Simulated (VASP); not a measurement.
Crystal: MgO.

```
CELL_PARAMETERS angstrom
0.00000 2.09700 2.09700
2.09700 0.00000 2.09700
2.09700 2.09700 0.00000
ATOMIC_POSITIONS crystal
Mg 0.00000 0.00000 0.00000
O 0.50000 0.50000 0.50000
```

| Property | Result |
| --- | --- |
| Program | VASP 6.6.1 |
| Task | relaxation of cell and atoms |
| Functional | LDA |
| Potentials or basis | VASP PAW LDA potentials, release 64 (Mg_sv, O) |
| Cutoff | 600 eV |
| k mesh | 11 × 11 × 11 |
| Occupations | fermi-dirac, width 0.05 eV |
| Spin | no spin polarisation |

At the start: pressure -3.8 GPa; volume 9.22 Å³/atom.

Q: How do energy, volume and symmetry change on relaxing?

A: Over 3 steps the energy falls by 2.5 meV/atom and the volume is 9.01 Å³/atom (-2.3 %); space group Fm-3m (No. 225, to 0.05 Å).

The path:
```csv
step,energy change (eV),largest force (eV/Å),pressure (GPa),volume (Å³)
1,0.0000,0.0000,-3.78,18.44
2,-0.0042,0.0000,1.53,17.87
3,-0.0049,0.0000,-0.01,18.03
```

Final structure:
```xyz
2
Lattice="0.0000 2.0811 2.0811 2.0811 0.0000 2.0811 2.0811 2.0811 0.0000" Properties=species:S:1:pos:R:3 pbc="T T T"
Mg    0.0000    0.0000    0.0000
O     2.0811    2.0811    2.0811
```

Caveat: the cutoff is under 1.25 times the usual one of these potentials, so pressure, stress and relaxed cells hold a basis-set (Pulay) error.

Checking the settings:

A setting needs another look in the VASP run above. ENCUT = 600 eV leaves little margin over the default cutoff (ENMAX) of the Mg_sv potential. An incomplete basis shows most in the stress, where it acts as a false pressure (Pulay stress), and so also in a relaxed cell. The usual choice for stresses is about 1.3 times the largest ENMAX.

The run was repeated with this line in the INCAR, and nothing else changed:

```
ENCUT = 650
```

|  | first run | second run |
| --- | --- | --- |
| relaxed volume per atom (Å³) | 9.01 | 8.99 |

Here the values hardly move, which could only be known by checking.

Both runs used VASP 6.6.1, the later one in a build with local bug fixes that don't change this comparison. The second took 20 s on one core of an Intel Xeon 6975P-C, on a shared host.

The run was launched with:

```sh
cat potpaw_LDA.64/Mg_sv/POTCAR potpaw_LDA.64/O/POTCAR > POTCAR
mpirun -np 1 vasp_std > vasp.out
```
